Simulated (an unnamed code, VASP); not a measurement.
# SiC (Moissanite 3C) in two plane-wave programs

Aim: how closely do two programs agree when they are given the same cell, functional and k mesh? The cell is taken from a series of runs on this material, whose earlier steps may have relaxed, scaled, displaced or heated it; both programs get it as it stands.

Main program and level: unnamed code; plane waves, with VASP 6.6.1 beside it; G0W0 gap at PBE0 form with 40 % exact exchange.

## 1. The starting structure

Symmetry: F-43m, No. 216, cubic system. The conventional cell has a = 4.358 Å, b = 4.358 Å, c = 4.358 Å, α = 90.00°, β = 90.00°, γ = 90.00°. Nearest to Si lie 4 C at 1.89 Å. Nearest to C lie 4 Si at 1.89 Å. Farther neighbours are not listed.

## 2. The unnamed code: G0W0 gap, PBE0 form with 40 % exact exchange

The unnamed code runs on its PAW soft_1 files.

Quasiparticle shifts depend on high empty states and on the cores, so they are the hardest test of two PAW sets.

Contents of input.yaml:

```yaml
crystal:
  lattice:
    - [0.0, 2.179, 2.179]
    - [2.179, 0.0, 2.179]
    - [2.179, 2.179, 0.0]
  atoms:
    - { symbol: Si, position: [0.0, 0.0, 0.0] }
    - { symbol: C, position: [0.25, 0.25, 0.25] }
kpoints:
  mp_grid: { grid: [8, 8, 8] }
hamiltonian:
  xc: { exchange: pbe, correlation: pbe, exx: { coeff: 0.4 } }
  pseudopotentials: { kind: paw, paw: { folder: soft_1 } }
scf:
  occupations: { method: fixed }
gw:
  n_empty_bands: 86
  ecut_chi: 150.0
  qp_bands: [v2, c2]
  qp_kpoints: band_edges
  screening: { model: contour_deformation }
```

Launch:

```bash
dft run input.yaml --threads 3 --pin off --max-ram 92160MiB --backend cuda --events-out ev --progress --plain --runs-dir out --devices 1 --max-vram 13GiB
```

Numbers of over 12 decimals in the logs are rounded to 6 here.

What it wrote:

```text
GPUs: using 1 of 1 available (devices: 1).
Engine: dft, x86_64-unknown-linux-gnu
Pseudopotentials: kind: paw
Pseudopotential: Si, paw, valence charge 4, recommended cutoff 420 eV (normal), soft_1/Si.paw
Pseudopotential: C, paw, valence charge 4, recommended cutoff 420 eV (normal), soft_1/C.paw
Functional definition: unnamed
  parameter a_1 = 0.4
  exchange = (1 - a_1)*pbe_x + a_1*exact_x
  correlation = pbe_c
davidson cushion auto → on  (no smearing: the cushion is to keep the highest requested band from converging to the state above it; pin scf.eigensolver.cushion to override)
device memory: the entry about to start is reckoned to put 0.4 GiB on a device that reports 49.4 GiB free (of which the cap on the GPU budget leaves the run 13.0 GiB)
GPU FFT provider: cuFFT
GPU libraries: cuBLAS 13.8.2, cuFFT 12.4.0, cuSOLVER 12.3.4
Crystal: 2 atoms, lattice volume = 20.692 Å³
Basis set: ecut = 420 eV, 411 PW (Γ)
Bands: 8, of which v1, the nominal top of the filled ones, is band 4 counted from 1 (3 counted from 0)
Symmetry: 24 space group operations
Space group: F-43m (ITA 216), of the structure as read, at distance tolerance 2.7e-5 Å
k-points: 29 of 512 (time reversal used)
Non-local potential: Si, projectors of the file, l = 0: 2, l = 1: 2, l = 2: 1
Non-local potential: C, projectors of the file, l = 0: 2, l = 1: 2, l = 2: 1
PAW form: soft (Blöchl's): semilocal exchange-correlation on the pseudo side does not see the compensation charge
PAW frozen core: Si, regenerated for the run's functional, and the local potential with it (the file was generated under x = pbe(κ = 0.804, μ = 0.219515), c = pbe(β = 0.066725))
PAW frozen core: C, regenerated for the run's functional, and the local potential with it (the file was generated under x = pbe(κ = 0.804, μ = 0.219515), c = pbe(β = 0.066725))
PAW one-centre angular grid: Si, 110 points (default); XC on 64 Gauss nodes
PAW one-centre angular grid: C, 110 points (default); XC on 64 Gauss nodes
Initial density: superposition of atomic densities (chi_scale 0.1, normalization cell, long waves kept (reshape's long-wave potential 0.00 eV rms))
Initial wavefunctions: pseudopotential atomic-orbital guess
GPU buffer pool allocated for 13824 grid points (all kernels)
GPU transforms: local potential and band sums: pruned to the plane-wave sphere, on 24×24×24
Functional: x = pbe(κ = 0.804, μ = 0.219515), c = pbe(β = 0.066725), warm-up for x = 0.6 pbe(κ = 0.804, μ = 0.219515) + 0.4 exact, c = pbe(β = 0.066725)
SCF iter   1: F=—  HF=-888.656028 eV  |F-HF|=—  |Δ(HF+E_count)|=         —  Δρ=1.39e-1  dr2=4.87e0  ethr=1.00e-1  ⟨swp⟩=4.2  Hψ=915  notcnv=0
preconditioner: auto → none  [insulator: Δε(μ)=3.271 eV  Ē_g=14.749 eV  n_scr=0 (ndim 8)  ℏωp=23.1 eV  f_vac=0.000]
iter 2 solved again at ethr=3.79e-3 eV; its pass at ethr=6.09e-2 eV (dr2=3.03e-1 eV) is discarded
SCF iter   2: F=—  HF=-887.229751 eV  |F-HF|=—  |Δ(HF+E_count)|=    1.43e0  Δρ=4.91e-2  dr2=3.06e-1  ethr=3.79e-3  ⟨swp⟩=2.3  Hψ=1214  notcnv=0
SCF iter   3: F=—  HF=-887.153861 eV  |F-HF|=—  |Δ(HF+E_count)|=   7.59e-2  Δρ=2.00e-2  dr2=4.14e-2  ethr=3.79e-3  ⟨swp⟩=2.0  Hψ=580  notcnv=0
SCF iter   4: F=—  HF=-887.153077 eV  |F-HF|=—  |Δ(HF+E_count)|=   7.85e-4  Δρ=1.61e-3  dr2=6.58e-4  ethr=5.17e-4  ⟨swp⟩=2.5  Hψ=596  notcnv=0
SCF iter   5: F=-887.153043 eV  HF=-887.153042 eV  |F-HF|=1.85e-6  |Δ(HF+E_count)|=   3.53e-5  Δρ=1.36e-4  dr2=1.76e-6  ethr=8.23e-6  ⟨swp⟩=3.7  Hψ=789  notcnv=0
SCF 1 stopped early in 5 iterations: F = -887.153043 eV  dr2 = 1.76e-6
  greatest PAW one-centre occupation: 0.647 electrons in one spin orbital (limit 2), on the C atom at site 1 (counted from 0), in its partial waves of l = 0
device memory: the entry about to start is reckoned to put 1.1 GiB on a device that reports 50.6 GiB free (of which the cap on the GPU budget leaves the run 13.0 GiB)
GPU FFT provider: cuFFT
GPU libraries: cuBLAS 13.8.2, cuFFT 12.4.0, cuSOLVER 12.3.4
Initial density: handed on by an earlier stage of this run
Initial wavefunctions: those handed on with the density
GPU buffer pool allocated for 13824 grid points (all kernels)
GPU transforms: local potential and band sums: pruned to the plane-wave sphere, on 24×24×24
Functional: x = 0.6 pbe(κ = 0.804, μ = 0.219515) + 0.4 exact, c = pbe(β = 0.066725)
Exchange kernel: α = 0.4000, full range, Wigner–Seitz truncation, v(0) = 16722.1931 eV·Å³, q-mesh 8×8×8, nearest image of the exchange supercell L = 24.65 Å, pair-density grid 15×15×15, without the augmentation charges, whose exchange is taken in its separable form by FFT convolution over the k-point mesh (sized by the pseudopotential files, 18×18×18 at the most), smooth part of the exact exchange by density-matrix convolution in up to 1.84 GiB of GPU memory as planned if the GPU has room (build and FFT work areas not counted)
Frozen-core exchange: fock
[...]
Frozen-core exchange: fock
SCF iter   1: F=—  HF=-888.574715 eV  |F-HF|=—  |Δ(HF+E_count)|=         —  Δρ=6.16e-5  dr2=4.26e-7  ethr=1.66e-6  ⟨swp⟩=2.5  Hψ=600  notcnv=0
preconditioner: auto → none  [insulator: Δε(μ)=3.941 eV  Ē_g=18.446 eV  n_scr=0 (ndim 8)  ℏωp=23.1 eV  f_vac=0.000]
SCF iter   2: F=-888.574716 eV  HF=-888.574716 eV  |F-HF|=1.12e-8  |Δ(HF+E_count)|=   6.75e-7  Δρ=2.15e-5  dr2=4.59e-8  ethr=4.00e-9  ⟨swp⟩=4.0  Hψ=925  notcnv=0
[...]
Exchange-term sweep: 24 of 29 (spin, k) points
Exchange-term sweep: 25 of 29 (spin, k) points
Exchange-term sweep: 27 of 29 (spin, k) points
Exchange-term sweep: 28 of 29 (spin, k) points
Exchange-term sweep: 29 of 29 (spin, k) points
G₀W₀ screening: q 1/29
[... further progress lines ...]
hybrid SCF converged: 2 outer / 9 inner (+5 warm-up), last move |dexx| = 6.95e-7 eV, tail = 1.17e-7 eV
Stability not checked: this state was not tested for a lower state beside it, because the functional holds exact exchange (a hybrid, or Hartree-Fock), whose exchange loop this test does not read (fock_operator; see scf.lower_state_search)
Free energy (F): -888.574716 eV
Frozen-core exchange: fock
Harris-Foulkes:  -888.574716 eV  (|F-HF|=1.12e-8)
Internal energy: -888.574716 eV  (E = F + TS)
E sigma→0 (E₀):  -888.574716 eV
Fermi energy:    7.887708 eV
--- Per-component energies (eV) ---
  E_band       = 8.036493
  E_kinetic    = 133.561689
  E_local      = -94.221286  (includes V_loc(G=0)·N_el)
  E_nonlocal   = 43.481227
  E_hartree    = 31.985507
  E_xc         = -67.818394
  E_vxc        = -70.099296  (∫ρ·V_xc dr)
  E_exx        = -29.643382  (= α·E_x^exact, valence–valence)
  E_paw        = -621.018433  (= ΣΔE_a)
  E_vpaw       = -9.368565  (= ΣTr[D̂ρ^β])
  E_aug_tail   = 0.000051  (compensation charges beyond the density's cutoff)
  E_ewald      = -284.783780
  E_core_change = -0.117915  (= ΣΔE_core)
  E_smearing   = -0.000000  (= −TS)
  E_closure    = -0.000000  (closes the sum)
  Σ components = -888.574716   (vs F -888.574716, Δ=0.00e0)
--- Band table (eV; the first three rows and the last of 29) ---
  k-point 0: bands = ["-10.1074", "7.8877", "7.8877", "7.8877", "17.3934", "18.4746"]
  k-point 1: bands = ["-9.7607", "6.1848", "7.6580", "7.6580", "17.5970", "18.8848"]
  k-point 2: bands = ["-8.7477", "2.8929", "7.1878", "7.1878", "17.0457", "19.1543"]
  k-point 28: bands = ["-4.2108", "-0.2395", "2.1145", "2.5632", "16.1228", "20.9228"]
  guard bands above this table: 2 of the run's 8 bands. The solve was not asked for them (output.publish_guard_bands: true or output.eigenvalues: true publishes all)
--- G₀W₀: contour deformation, 6 samples at zero and on the imaginary axis and 3 off it, 512 q-points, 86 empty bands' worth ---
  eigenvalues of the whole cell's RPA ε∞ on this k-mesh (on a slab, of 1 + 4πα/V) = 4.5819, 4.5819, 4.5819; static W/v taken at q = 0 is 0.218248
  bands read: the sum over 90 bands ends inside a degenerate multiplet in 5 slots, whose members it reads at an even weight; the widest, k=1: bands 90 to 91 (counted from 1) at 1/2 each
  gw.qp_kpoints: band_edges: 12 of 29 stored k-points solved, in 1 pass; an edge of the gap read off the rows below is read off those points alone
    valence top: of the k-points left out ik 6 came nearest to being solved in a further pass, in band 4 (counted from 1, as in the quasiparticle table): it holds the edge there only if its correction is more favourable than any solved in that band by at least 1.047 eV; those differ by 0.081 eV
    conduction bottom: of the k-points left out ik 18 came nearest to being solved in a further pass, in band 5 (counted from 1, as in the quasiparticle table): it holds the edge there only if its correction is more favourable than any solved in that band by at least 0.840 eV; those differ by 0.158 eV
    ik  band        ε_KS         Σx   Σc(E_QP)       V_xc       Z   E_QP_lin       E_QP  E_QP is
     0     3      7.8877   -18.4062     1.6573   -17.2723  0.8366     8.4100     8.4111  root
     0     4      7.8877   -18.4062     1.6573   -17.2723  0.8366     8.4100     8.4111  root
     0     5     17.3934    -9.1847    -4.7091   -13.3501  0.8321    16.8514    16.8498  root
     0     6     18.4746    -7.9565    -4.5574   -12.0716  0.8439    18.0333    18.0323  root
     1     3      7.6580   -18.4234     1.6947   -17.2567  0.8361     8.1849     8.1861  root
     1     4      7.6580   -18.4234     1.6947   -17.2567  0.8361     8.1849     8.1861  root
     1     5     17.5970    -8.5747    -4.6043   -12.6726  0.8381    17.0919    17.0906  root
     1     6     18.8848    -7.8695    -4.6561   -12.0619  0.8408    18.4222    18.4210  root
     2     3      7.1878   -18.5065     1.7853   -17.2598  0.8348     7.7251     7.7263  root
     2     4      7.1878   -18.5065     1.7853   -17.2598  0.8348     7.7251     7.7263  root
     2     5     17.0457    -8.5755    -4.4572   -12.5587  0.8438    16.5728    16.5717  root
     2     6     19.1543    -7.3033    -4.7269   -11.5395  0.8392    18.6650    18.6636  root
     3     3      6.8040   -18.6137     1.8682   -17.2922  0.8336     7.3494     7.3507  root
     3     4      6.8040   -18.6137     1.8682   -17.2922  0.8336     7.3494     7.3507  root
     3     5     16.5978    -8.7811    -4.3802   -12.6982  0.8456    16.1357    16.1347  root
     3     6     18.6332    -6.7636    -4.6173   -10.8978  0.8438    18.1514    18.1501  root
     4     3      6.6635   -18.6611     1.9000   -17.3110  0.8332     7.2121     7.2134  root
     4     4      6.6635   -18.6611     1.9000   -17.3110  0.8332     7.2121     7.2134  root
     4     5     16.4459    -8.8747    -4.3551   -12.7703  0.8462    15.9873    15.9863  root
     4     6     18.3384    -6.6375    -4.5619   -10.7231  0.8458    17.8633    17.8621  root
     5     3      7.0886   -18.3339     1.7857   -17.0879  0.8349     7.6270     7.6282  root
     5     4      7.0886   -18.3339     1.7857   -17.0879  0.8349     7.6270     7.6282  root
     5     5     17.1916    -7.7504    -4.4261   -11.7118  0.8462    16.7279    16.7268  root
     5     6     18.5285    -8.9439    -4.8165   -13.2370  0.8298    18.0068    18.0052  root
[...]
17     3      4.5754   -18.5408     2.2862   -16.8508  0.8255     5.1697     5.1717  root
    17     4      4.5754   -18.5408     2.2862   -16.8508  0.8255     5.1697     5.1717  root
    17     5     12.6475    -6.8426    -3.8339   -10.2721  0.8577    12.2437    12.2431  root
    17     6     15.6302    -7.1110    -4.1070   -10.8027  0.8585    15.2156    15.2149  root
    20     3      4.1940   -18.5968     2.3635   -16.8378  0.8237     4.7964     4.7985  root
    20     4      4.1940   -18.5968     2.3635   -16.8378  0.8237     4.7964     4.7985  root
    20     5     11.8291    -6.8597    -3.6989   -10.1727  0.8590    11.4438    11.4432  root
    20     6     15.0884    -7.2604    -4.0342   -10.8865  0.8598    14.6810    14.6804  root
```

Elapsed: 61 s, on 1 × NVIDIA H100 80GB HBM3 (shared by up to 6 runs) with 3 threads of AMD EPYC 7R13 (Zen 3), shared host; peak memory 1.4 GiB.

## Correction: the share of exact exchange, and the frequency grid

Step 3, named below, is in a later part.

The two programs did not start from the same functional. The comparison was meant to have 40 % exact exchange, as the headings say and as the unnamed code was given, but the INCAR of VASP's run of step 3 has AEXX = 0.25. That is a valid input, so VASP had no reason to object, and the first comparison says nothing about the programs. The ground state, the empty bands and the GW step all have to be run again with the right share.

The frequency grid is coarse too. With NOMEGA = 64 and the range left to VASP, the grid reaches 246 eV, and near 10 eV its points lie 0.54 eV apart. A coarse grid also brings a wide broadening, because the default CSHIFT goes as OMEGAMAX/NOMEGA, and that shifts the quasiparticle levels.

The rerun takes more frequencies, sets the end of the grid's dense part (OMEGAMAX), and fixes CSHIFT so that grid and broadening can be tested one at a time. After a fresh ground state and empty bands, the GW step runs with these changes:

```diff
-AEXX = 0.25
+AEXX = 0.4
-NOMEGA = 64
+NOMEGA = 384
+MAXMEM = 1400
+OMEGAMAX = 30
+CSHIFT = 0.2
```

MAXMEM only caps each rank's memory. All runs of the test:

| run | NOMEGA | OMEGAMAX (eV) | CSHIFT (eV) | spacing near 10 eV (eV) | gap (eV) |
| --- | --- | --- | --- | --- | --- |
| first run | 64 | default | default | 0.54 | 2.726 |
| with AEXX mended | 64 | default | default | 0.58 | 3.043 |
| test | 192 | 30 | 0.4 | 0.30 | 3.041 |
| test | 192 | 30 | 0.2 | 0.30 | 3.034 |
| rerun | 384 | 30 | 0.2 | 0.15 | 3.033 |

Doubling the grid from 192 to 384 points moves the gap by 1 meV. Halving the broadening from 0.4 to 0.2 eV moves it by 8 meV. That leaves about 0.02 eV of doubt from the frequency integration. The first run was on 8 MPI ranks of Intel Xeon Platinum 8375C at 2.90GHz (Ice Lake), shared host. The new runs used another build of VASP 6.6.1, on 8 MPI ranks of AMD EPYC (Zen 3) in a virtual machine, shared host.

The quasiparticle gap on this mesh is 3.03 eV, not 2.73 eV: the first set-up put it 0.31 eV (10 %) too low. The smallest direct gap goes from 6.29 to 6.66 eV. Convergence in the bands, the response cutoff and the k mesh is a separate matter, which this test doesn't settle.

[end of part 1 of 2]

[Lines on the potential files, build, host, timing and source positions are cut from VASP's logs without a mark.]

[Logs are printed without paths, hosts, clocks, repeated set-up lines and the standing remarks that a program may print on its own settings, such as how far it seeks lower states.]

[Hosts, paths, dates, database ids (printed as entryN), source tags and the programs' standing remarks are cut or masked in the printed files.]
